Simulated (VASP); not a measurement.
## Quasiparticle energies of VBiO4 (Dreyerite) in VASP

How does the gap of VBiO4 (Dreyerite) change from the starting functional to GW? The cell has space group I4_1/amd. The start is a cell from a database of measured crystal structures.

Calculated with VASP 6.6.1; r2SCAN, DFT+U (V d 5.3 eV), spin-polarised from an antiferromagnetic start; plane waves and PAW (V_sv_GW, Bi_d_GW, O_GW), in the first sound run; inputs show where later runs differ.

### Step 1. Starting point

The structure is tetragonal, space group I4_1/amd (No. 141). The conventional cell has a = 7.303 Å, b = 7.303 Å, c = 6.584 Å, α = 90.00°, β = 90.00°, γ = 90.00°. Nearest to V lie 4 O at 1.70 Å. Nearest to Bi lie 8 O at 2.41 to 2.55 Å. O has 1 V at 1.70 Å and 2 Bi at 2.41 to 2.55 Å nearest. Farther neighbours and most contacts between anions are not listed.

As a file:

```
V Bi O
1.0
    -3.65150    3.65150    3.29200
     3.65150   -3.65150    3.29200
     3.65150    3.65150   -3.29200
V Bi O
2 2 8
Cartesian
  0.0000 0.0000 3.2920
  3.6515 0.0000 1.6460
  0.0000 3.6515 1.6460
  0.0000 0.0000 0.0000
  3.6515 2.3516 -1.0995
  4.9514 0.0000 0.5465
  0.0000 1.2999 2.1925
  2.3516 0.0000 0.5465
  3.6515 1.2999 2.7455
  1.2999 0.0000 4.3915
  3.6515 -1.2999 2.7455
  2.3516 3.6515 1.0995
```

### Step 2. Ground state

Many-body steps start from the orbitals of a self-consistent run, here r2SCAN+U. EDIFF is tight for accurate orbitals, and a narrow smearing avoids fractional occupations. The Hubbard term acts on the V d states.

INCAR

```
SYSTEM = VBiO4
PREC = Accurate
ENCUT = 440
EDIFF = 1E-08
NELM = 100
ISMEAR = 0
SIGMA = 0.01
LREAL = .FALSE.
ALGO = Normal
METAGGA = R2SCAN
LASPH = .TRUE.
NBANDS = 72
ISPIN = 2
MAGMOM = 2 -2 0 0 0 0 0 0 0 0 0 0
LDAU = .TRUE.
LDAUTYPE = 2
LDAUL = 2 -1 -1
LDAUU = 5.3 0 0
LDAUJ = 0 0 0
LDAUPRINT = 1
LMAXMIX = 4
LORBIT = 11
LWAVE = .TRUE.
LCHARG = .FALSE.
```

POSCAR

```
VBiO4
1.0
   -3.6515000000      3.6515000000      3.2920000000
    3.6515000000     -3.6515000000      3.2920000000
    3.6515000000      3.6515000000     -3.2920000000
V Bi O
2 2 8
Direct
    0.5000000000      0.5000000000      0.0000000000
    0.2500000000      0.7500000000      0.5000000000
    0.7500000000      0.2500000000      0.5000000000
    0.0000000000      0.0000000000      0.0000000000
    0.1550000000      0.3330000000      0.8220000000
    0.0830000000      0.7610000000      0.6780000000
    0.5110000000      0.3330000000      0.1780000000
    0.0830000000      0.4050000000      0.3220000000
    0.5950000000      0.9170000000      0.6780000000
    0.6670000000      0.8450000000      0.1780000000
    0.2390000000      0.9170000000      0.3220000000
    0.6670000000      0.4890000000      0.8220000000
```

KPOINTS

```
Automatic mesh
0
Gamma
2 2 2
0 0 0
```

PAW data sets: V_sv_GW, Bi_d_GW and O_GW (PBE family, release 64).

Command:

```bash
$ mpirun -np 16 vasp_std
```

The program printed:

```text
[banner, memory and clock lines left out]
running   16 mpi-ranks, on    1 nodes
 distrk:  each k-point on   16 cores,    1 groups
 distr:  one band on    1 cores,   16 groups

 POSCAR found type information on POSCAR V BiO
 POSCAR found :  3 types and      12 ions
|                                                                             |
|           W    W    AA    RRRRR   N    N  II  N    N   GGGG   !!!           |
|           W    W   A  A   R    R  NN   N  II  NN   N  G    G  !!!           |
|           W    W  A    A  R    R  N N  N  II  N N  N  G       !!!           |
|           W WW W  AAAAAA  RRRRR   N  N N  II  N  N N  G  GGG   !            |
|           WW  WW  A    A  R   R   N   NN  II  N   NN  G    G                |
|           W    W  A    A  R    R  N    N  II  N    N   GGGG   !!!           |
|                                                                             |
|     For optimal performance we recommend to set                             |
|       NCORE = 2 up to number-of-cores-per-socket                            |
|     NCORE specifies how many cores store one orbital (NPAR=cpu/NCORE).      |
|     This setting can greatly improve the performance of VASP for DFT.       |
|     The default, NCORE=1 might be grossly inefficient on modern             |
|     multi-core architectures or massively parallel machines. Do your [...]  |
|     Unfortunately you need to use the default for GW and RPA                |
|     calculations (for HF NCORE is supported but not extensively tested      |
|     yet).                                                                   |
|                                                                             |

|                                                                             |
|               ----> ADVICE to this user running VASP <----                  |
|                                                                             |
|     You enforced a specific xc type in the INCAR file but a different       |
|     [... a line on the potential file left out ...]
|     I HOPE YOU KNOW WHAT YOU ARE DOING!                                     |
|                                                                             |

 LDA part: xc-table for (None), standard interpolation
|                                                                             |
|           W    W    AA    RRRRR   N    N  II  N    N   GGGG   !!!           |
|           W    W   A  A   R    R  NN   N  II  NN   N  G    G  !!!           |
|           W    W  A    A  R    R  N N  N  II  N N  N  G       !!!           |
|           W WW W  AAAAAA  RRRRR   N  N N  II  N  N N  G  GGG   !            |
|           WW  WW  A    A  R   R   N   NN  II  N   NN  G    G                |
|           W    W  A    A  R    R  N    N  II  N    N   GGGG   !!!           |
|                                                                             |
|     The number of bands has been changed from the values supplied in [...]  |
|     The orbitals not found in the WAVECAR file will be initialized with     |
|     random numbers, which is usually adequate. For correlated               |
|     calculations, however, you should redo the groundstate calculation.     |
|     I found NBANDS = 72. Now, NBANDS = 80.                                  |
|                                                                             |

 POSCAR, INCAR and KPOINTS ok, starting setup
 FFT: planning ... GRIDC
 FFT: planning ... GRID_SOFT
 FFT: planning ... GRID
 WAVECAR not read
 entering main loop
       N       E                     dE             d eps       ncg     rms          rms(c)
DAV:   1     0.127580895622E+04    0.12758E+04   -0.54041E+04  2032   0.190E+03
DAV:   2    -0.127680780486E+03   -0.14035E+04   -0.12947E+04  2240   0.800E+02
DAV:   3    -0.277942268809E+03   -0.15026E+03   -0.14739E+03  2160   0.243E+02
DAV:   4    -0.283991378889E+03   -0.60491E+01   -0.60245E+01  1984   0.479E+01
DAV:   5    -0.284221499936E+03   -0.23012E+00   -0.23002E+00  2112   0.110E+01    0.434E+01
DAV:   6    -0.213731754521E+03    0.70490E+02   -0.89060E+01  2112   0.160E+02    0.249E+01
DAV:   7    -0.213848495514E+03   -0.11674E+00   -0.31823E+01  2192   0.970E+01    0.173E+01
DAV:   8    -0.212448880674E+03    0.13996E+01   -0.29791E+00  2144   0.222E+01    0.913E+00
DAV:   9    -0.212793535590E+03   -0.34465E+00   -0.12825E+00  2064   0.140E+01    0.336E+00
DAV:  10    -0.212711532352E+03    0.82003E-01   -0.20744E-01  2080   0.731E+00    0.823E-01
DAV:  11    -0.212709208862E+03    0.23235E-02   -0.19281E-02  2240   0.129E+00    0.440E-01
DAV:  12    -0.212708662483E+03    0.54638E-03   -0.86643E-03  2208   0.114E+00    0.166E-01
DAV:  13    -0.212708858849E+03   -0.19637E-03   -0.18203E-03  2448   0.406E-01    0.131E-01
DAV:  14    -0.212708654029E+03    0.20482E-03   -0.26923E-04  2128   0.298E-01    0.457E-02
DAV:  15    -0.212708698219E+03   -0.44191E-04   -0.19232E-04  2256   0.197E-01    0.365E-02
DAV:  16    -0.212708692352E+03    0.58675E-05   -0.38290E-05  2160   0.103E-01    0.641E-03
DAV:  17    -0.212708693181E+03   -0.82987E-06   -0.29729E-06  1936   0.118E-02    0.421E-03
DAV:  18    -0.212708694105E+03   -0.92359E-06   -0.72563E-07  2464   0.129E-02    0.259E-03
DAV:  19    -0.212708693977E+03    0.12757E-06   -0.17234E-07  2096   0.677E-03    0.325E-04
DAV:  20    -0.212708693972E+03    0.56152E-08   -0.12740E-08  1120   0.925E-04
   1 F= -.21270869E+03 E0= -.21270869E+03  d E =0.000000E+00  mag=     0.0000
 writing wavefunctions
```

Elapsed: 72 s, on 16 MPI ranks of AMD EPYC 7R43, shared host; peak memory 2.5 GiB; 19 min of CPU time.

Lines that name or quote the potential files are left out of all logs, and their timing lines are given in words.

OUTCAR, selected parts (step 2):

```text
ion  position               nearest neighbor table
   1  0.500  0.500  0.000-   5 1.70  10 1.70   7 1.70  12 1.70
   2  0.250  0.750  0.500-   8 1.70   9 1.70   6 1.70  11 1.70
   3  0.750  0.250  0.500-   7 2.41  12 2.41  10 2.41   5 2.41   8 2.55   9 2.55   6 2.55  11 2.55

  LATTYP: Found a body centered tetragonal cell.
 ALAT       =     7.3030000000
 C/A-ratio  =     0.9015473093

 Subroutine GETGRP returns: Found 16 space group operations
 (whereof  8 operations were pure point group operations)

The static configuration has the point symmetry D_2d.
 The point group associated with its full space group is D_4h.

 Found      4 irreducible k-points:

   k-points           NKPTS =      4   k-points in BZ     NKDIM =      4   number of bands    NBANDS=     80

   dimension x,y,z NGX =    42 NGY =   42 NGZ =   42
   dimension x,y,z NGXF=    84 NGYF=   84 NGZF=   84

   ENCUT  =  440.0 eV  32.34 Ry    5.69 a.u.  10.47 10.47 10.47*2*pi/ulx,y,z

   NELECT =     108.0000    total number of electrons

 k-points in reciprocal lattice and weights: Automatic mesh
   0.00000000  0.00000000  0.00000000       0.125
   0.50000000  0.00000000  0.00000000       0.500
   0.50000000  0.50000000  0.00000000       0.250
   0.50000000  0.50000000  0.50000000       0.125

atom =   1  type =  1  l = 2

 onsite density matrix

spin component  1

  0.1739 -0.0000 -0.0000  0.0000  0.0000
 -0.0000  0.2927 -0.0000 -0.0000 -0.0000
 -0.0000 -0.0000  0.1679  0.0000 -0.0000
  0.0000 -0.0000  0.0000  0.2927  0.0000
  0.0000 -0.0000 -0.0000  0.0000  0.2632

spin component  2

  0.1739 -0.0000  0.0000  0.0000  0.0000
 -0.0000  0.2927 -0.0000  0.0000 -0.0000
  0.0000 -0.0000  0.1679 -0.0000 -0.0000
  0.0000  0.0000 -0.0000  0.2927  0.0000
  0.0000 -0.0000 -0.0000  0.0000  0.2632

 occupancies and eigenvectors

  o =  0.1679  v =  0.0000  0.0000  0.0000  0.0000  0.0000  0.0000 -0.0000 -1.0000 -0.0000 -0.0000      0.0000  0.0000  0.0000  0.0000  0.0000  0.0000  0.0000  0.0000  0.0000  0.0000
  o =  0.1679  v =  0.0000  0.0000  1.0000 -0.0000 -0.0000  0.0000  0.0000  0.0000  0.0000  0.0000      0.0000  0.0000  0.0000  0.0000  0.0000  0.0000  0.0000  0.0000  0.0000  0.0000
  o =  0.1739  v =  0.0000  0.0000  0.0000  0.0000  0.0000  1.0000  0.0000  0.0000  0.0000  0.0000      0.0000  0.0000  0.0000  0.0000  0.0000  0.0000  0.0000  0.0000  0.0000  0.0000
  o =  0.1739  v =  1.0000  0.0000  0.0000  0.0000  0.0000  0.0000  0.0000  0.0000  0.0000  0.0000      0.0000  0.0000  0.0000  0.0000  0.0000  0.0000  0.0000  0.0000  0.0000  0.0000
  o =  0.2632  v =  0.0000  0.0000  0.0000  0.0000  0.0000  0.0000  0.0000 -0.0000 -0.0000  1.0000      0.0000  0.0000  0.0000  0.0000  0.0000  0.0000  0.0000  0.0000  0.0000  0.0000
  o =  0.2632  v =  0.0000 -0.0000 -0.0000  0.0000 -1.0000  0.0000  0.0000  0.0000  0.0000  0.0000      0.0000  0.0000  0.0000  0.0000  0.0000  0.0000  0.0000  0.0000  0.0000  0.0000
  o =  0.2927  v =  0.0000  0.0000  0.0000  0.0000  0.0000  0.0000 -0.7230  0.0000  0.6908  0.0000      0.0000  0.0000  0.0000  0.0000  0.0000  0.0000  0.0000  0.0000  0.0000  0.0000
  o =  0.2927  v =  0.0000  0.0000  0.0000  0.0000  0.0000  0.0000 -0.6908  0.0000 -0.7230  0.0000      0.0000  0.0000  0.0000  0.0000  0.0000  0.0000  0.0000  0.0000  0.0000  0.0000
  o =  0.2927  v =  0.0000 -0.7687 -0.0000 -0.6397 -0.0000  0.0000  0.0000  0.0000  0.0000  0.0000      0.0000  0.0000  0.0000  0.0000  0.0000  0.0000  0.0000  0.0000  0.0000  0.0000
  o =  0.2927  v =  0.0000  0.6397  0.0000 -0.7687 -0.0000  0.0000  0.0000  0.0000  0.0000  0.0000      0.0000  0.0000  0.0000  0.0000  0.0000  0.0000  0.0000  0.0000  0.0000  0.0000

atom =   2  type =  1  l = 2

 onsite density matrix

spin component  1

  0.1739 -0.0000 -0.0000 -0.0000 -0.0000
 -0.0000  0.2927  0.0000 -0.0000  0.0000
 -0.0000  0.0000  0.1679 -0.0000 -0.0000
 -0.0000 -0.0000 -0.0000  0.2927 -0.0000
 -0.0000  0.0000 -0.0000 -0.0000  0.2632

spin component  2

  0.1739 -0.0000  0.0000 -0.0000 -0.0000
 -0.0000  0.2927  0.0000  0.0000  0.0000
  0.0000  0.0000  0.1679  0.0000 -0.0000
 -0.0000  0.0000  0.0000  0.2927  0.0000
 -0.0000  0.0000 -0.0000  0.0000  0.2632

 occupancies and eigenvectors

  o =  0.1679  v =  0.0000  0.0000 -1.0000 -0.0000  0.0000  0.0000  0.0000  0.0000  0.0000  0.0000      0.0000  0.0000  0.0000  0.0000  0.0000  0.0000  0.0000  0.0000  0.0000  0.0000
  o =  0.1679  v =  0.0000  0.0000  0.0000  0.0000  0.0000  0.0000  0.0000  1.0000 -0.0000  0.0000      0.0000  0.0000  0.0000  0.0000  0.0000  0.0000  0.0000  0.0000  0.0000  0.0000
  o =  0.1739  v =  1.0000  0.0000  0.0000  0.0000  0.0000  0.0000  0.0000  0.0000  0.0000  0.0000      0.0000  0.0000  0.0000  0.0000  0.0000  0.0000  0.0000  0.0000  0.0000  0.0000
  o =  0.1739  v =  0.0000  0.0000  0.0000  0.0000  0.0000  1.0000  0.0000  0.0000  0.0000  0.0000      0.0000  0.0000  0.0000  0.0000  0.0000  0.0000  0.0000  0.0000  0.0000  0.0000
  o =  0.2632  v =  0.0000 -0.0000  0.0000  0.0000  1.0000  0.0000  0.0000  0.0000  0.0000  0.0000      0.0000  0.0000  0.0000  0.0000  0.0000  0.0000  0.0000  0.0000  0.0000  0.0000
  o =  0.2632  v =  0.0000  0.0000  0.0000  0.0000  0.0000  0.0000 -0.0000 -0.0000 -0.0000  1.0000      0.0000  0.0000  0.0000  0.0000  0.0000  0.0000  0.0000  0.0000  0.0000  0.0000
  o =  0.2927  v =  0.0000  0.4502 -0.0000 -0.8929 -0.0000  0.0000  0.0000  0.0000  0.0000  0.0000      0.0000  0.0000  0.0000  0.0000  0.0000  0.0000  0.0000  0.0000  0.0000  0.0000
  o =  0.2927  v =  0.0000  0.8929 -0.0000  0.4502 -0.0000  0.0000  0.0000  0.0000  0.0000  0.0000      0.0000  0.0000  0.0000  0.0000  0.0000  0.0000  0.0000  0.0000  0.0000  0.0000
  o =  0.2927  v =  0.0000  0.0000  0.0000  0.0000  0.0000  0.0000 -0.4436  0.0000  0.8962 -0.0000      0.0000  0.0000  0.0000  0.0000  0.0000  0.0000  0.0000  0.0000  0.0000  0.0000
  o =  0.2927  v =  0.0000  0.0000  0.0000  0.0000  0.0000  0.0000  0.8962 -0.0000  0.4436  0.0000      0.0000  0.0000  0.0000  0.0000  0.0000  0.0000  0.0000  0.0000  0.0000  0.0000

 average (electrostatic) potential at core
       1-106.1864       2-106.1864       3 -64.3706       4 -64.3706       5 -75.9780
       6 -75.9780       7 -75.9780       8 -75.9780       9 -75.9780      10 -75.9780
      11 -75.9780      12 -75.9780

 E-fermi :   1.5567

 spin component 1
 k-point     1 :       0.0000    0.0000    0.0000
  band No.  band energies     occupation
    ...
     50       0.3638      1.00000
     51       0.5047      1.00000
     52       0.6874      1.00000
     53       0.6874      1.00000
     54       0.8863      1.00000
     55       5.3075      0.00000
     56       5.3737      0.00000
     57       5.8213      0.00000
     58       5.9036      0.00000
     59       6.1511      0.00000
    ...

 k-point     2 :       0.5000    0.0000    0.0000
  band No.  band energies     occupation
    ...
     50       0.2662      1.00000
     51       0.3585      1.00000
     52       0.6144      1.00000
     53       0.7456      1.00000
     54       1.1102      1.00000
     55       4.8672      0.00000
     56       5.3231      0.00000
     57       5.4513      0.00000
     58       5.6243      0.00000
     59       6.0153      0.00000
    ...

 k-point     3 :       0.5000    0.5000    0.0000
  band No.  band energies     occupation
    ...
     50       0.1486      1.00000
     51       0.5772      1.00000
     52       0.5772      1.00000
     53       0.8194      1.00000
     54       0.8194      1.00000
     55       5.4016      0.00000
     56       5.4016      0.00000
     57       5.7033      0.00000
     58       5.7033      0.00000
     59       5.8012      0.00000
    ...

 k-point     4 :       0.5000    0.5000    0.5000
  band No.  band energies     occupation
    ...
     51       0.4626      1.00000
     52       0.4626      1.00000
     53       0.6236      1.00000
     54       0.6236      1.00000
     55       5.1941      0.00000
     56       5.1941      0.00000
     57       5.5068      0.00000
     58       5.5068      0.00000
     59       5.8161      0.00000
     60       5.8162      0.00000
    ...

 spin component 2
 k-point     1 :       0.0000    0.0000    0.0000
  band No.  band energies     occupation
    ...
     50       0.3638      1.00000
     51       0.5047      1.00000
     52       0.6874      1.00000
     53       0.6874      1.00000
     54       0.8863      1.00000
     55       5.3075      0.00000
     56       5.3737      0.00000
     57       5.8213      0.00000
     58       5.9036      0.00000
     59       6.1511      0.00000
    ...

 k-point     4 :       0.5000    0.5000    0.5000
  band No.  band energies     occupation
    ...
     50       0.2702      1.00000
     51       0.4626      1.00000
     52       0.4626      1.00000
     53       0.6236      1.00000
     54       0.6236      1.00000
     55       5.1941      0.00000
     56       5.1941      0.00000
     57       5.5068      0.00000
     58       5.5068      0.00000
     59       5.8161      0.00000
    ...

  Total       -0.9060515     -0.9060515     -3.1751701      0.0000000      0.0000000      0.0000000
  in kB       -8.2680104     -8.2680104    -28.9744466      0.0000000      0.0000000      0.0000000
  external PRESSURE =     -15.1701558 kB  Pullay stress =       0.0000000 kB

  energy-cutoff  :      440.00
  volume of cell :      175.57
      direct lattice vectors                 reciprocal lattice vectors
    -3.651500000  3.651500000  3.292000000     0.000000000  0.136930029  0.151883354
     3.651500000 -3.651500000  3.292000000     0.136930029  0.000000000  0.151883354
     3.651500000  3.651500000 -3.292000000     0.136930029  0.136930029  0.000000000

 POSITION                                       TOTAL-FORCE (eV/Angst)
 -----------------------------------------------------------------------------------
      0.00000      0.00000      3.29200        -0.000000      0.000000     -0.000000
      3.65150      0.00000      1.64600        -0.000000      0.000000     -0.000000
      0.00000      3.65150      1.64600        -0.000000      0.000000     -0.000000
      0.00000      0.00000      0.00000        -0.000000      0.000000     -0.000000
      3.65150      2.35157     -1.09953        -0.000000     -1.135219     -0.786717
      4.95143     -0.00000      0.54647         1.135219      0.000000     -0.786717
     -0.00000      1.29993      2.19247         0.000000      1.135219     -0.786717
      2.35157      0.00000      0.54647        -1.135219      0.000000     -0.786717
      3.65150      1.29993      2.74553         0.000000      1.135219      0.786717
      1.29993      0.00000      4.39153         1.135219      0.000000      0.786717
      3.65150     -1.29993      2.74553        -0.000000     -1.135219      0.786717
      2.35157      3.65150      1.09953        -1.135219      0.000000      0.786717
 -----------------------------------------------------------------------------------
    total drift:                               -0.000000     -0.000000      0.000000

  FREE ENERGIE OF THE ION-ELECTRON SYSTEM (eV)
  ---------------------------------------------------
  free  energy   TOTEN  =      -212.7086939718 eV

  energy  without entropy=     -212.7086939718  energy(sigma->0) =     -212.70869397

 total charge
# of ion       s       p       d       f       tot
--------------------------------------------------
    1        2.144   6.217   2.347   0.069  10.777
    2        2.144   6.217   2.347   0.069  10.777
    3        3.775   0.600  10.045   0.069  14.489
    4        3.775   0.600  10.045   0.069  14.489
    5        1.572   3.437   0.000   0.000   5.008
    6        1.572   3.437   0.000   0.000   5.008
    7        1.572   3.437   0.000   0.000   5.008
    8        1.572   3.437   0.000   0.000   5.008
    9        1.572   3.437   0.000   0.000   5.008
   10        1.572   3.437   0.000   0.000   5.008
   11        1.572   3.437   0.000   0.000   5.008
   12        1.572   3.437   0.000   0.000   5.008
--------------------------------------------------
tot         24.411  41.129  24.784   0.276  90.600

 magnetization (x)
# of ion       s       p       d       f       tot
--------------------------------------------------
    1        0.000   0.000   0.000   0.000   0.000
    2       -0.000  -0.000  -0.000  -0.000  -0.000
    3        0.000   0.000   0.000  -0.000   0.000
    4       -0.000  -0.000  -0.000   0.000  -0.000
    5       -0.000  -0.000   0.000   0.000  -0.000
    6        0.000   0.000   0.000   0.000   0.000
    7       -0.000  -0.000   0.000   0.000  -0.000
    8        0.000   0.000   0.000   0.000   0.000
    9        0.000   0.000   0.000   0.000   0.000
   10       -0.000  -0.000   0.000   0.000  -0.000
   11        0.000   0.000   0.000   0.000   0.000
   12       -0.000  -0.000   0.000   0.000  -0.000
--------------------------------------------------
tot          0.000   0.000   0.000   0.000   0.000
```

The moments of this start collapse, so this run ends in a non-magnetic state; other starts or orders were not tried. The gap is read on the k-mesh alone, so it is an upper bound where the band edges lie off the mesh, and a coarse mesh can show a gap where there is none. The PAW data sets were made with PBE, which is usual practice but a small mismatch for other functionals.

A gap read on the k-mesh alone can miss the band edges.

Numbers from this step:

| Property | Result |
| --- | --- |
| free energy (TOTEN) | -212.7087 eV |
| Fermi energy | 1.557 eV |
| pressure | -1.517 GPa |
| gap on the k-mesh | 3.757 eV |
| least direct gap on the k-mesh | 3.757 eV |

(Continued in part 2 of 6.)

[Lines on the potential files, build, host, timing and source positions are cut from VASP's logs without a mark.]

[Logs are printed without paths, hosts, clocks, repeated set-up lines and the standing remarks that a program may print on its own settings, such as how far it seeks lower states.]

[Hosts, paths, dates, database ids (printed as entryN), source tags and the programs' standing remarks are cut or masked in the printed files.]

[Pressures printed for these runs are not shown converged in the cutoff: they can be off by several GPa and have the wrong sign.]

[In band tables of VASP the shares of atoms and orbitals are scaled to a sum of 1 inside the atoms' spheres.]
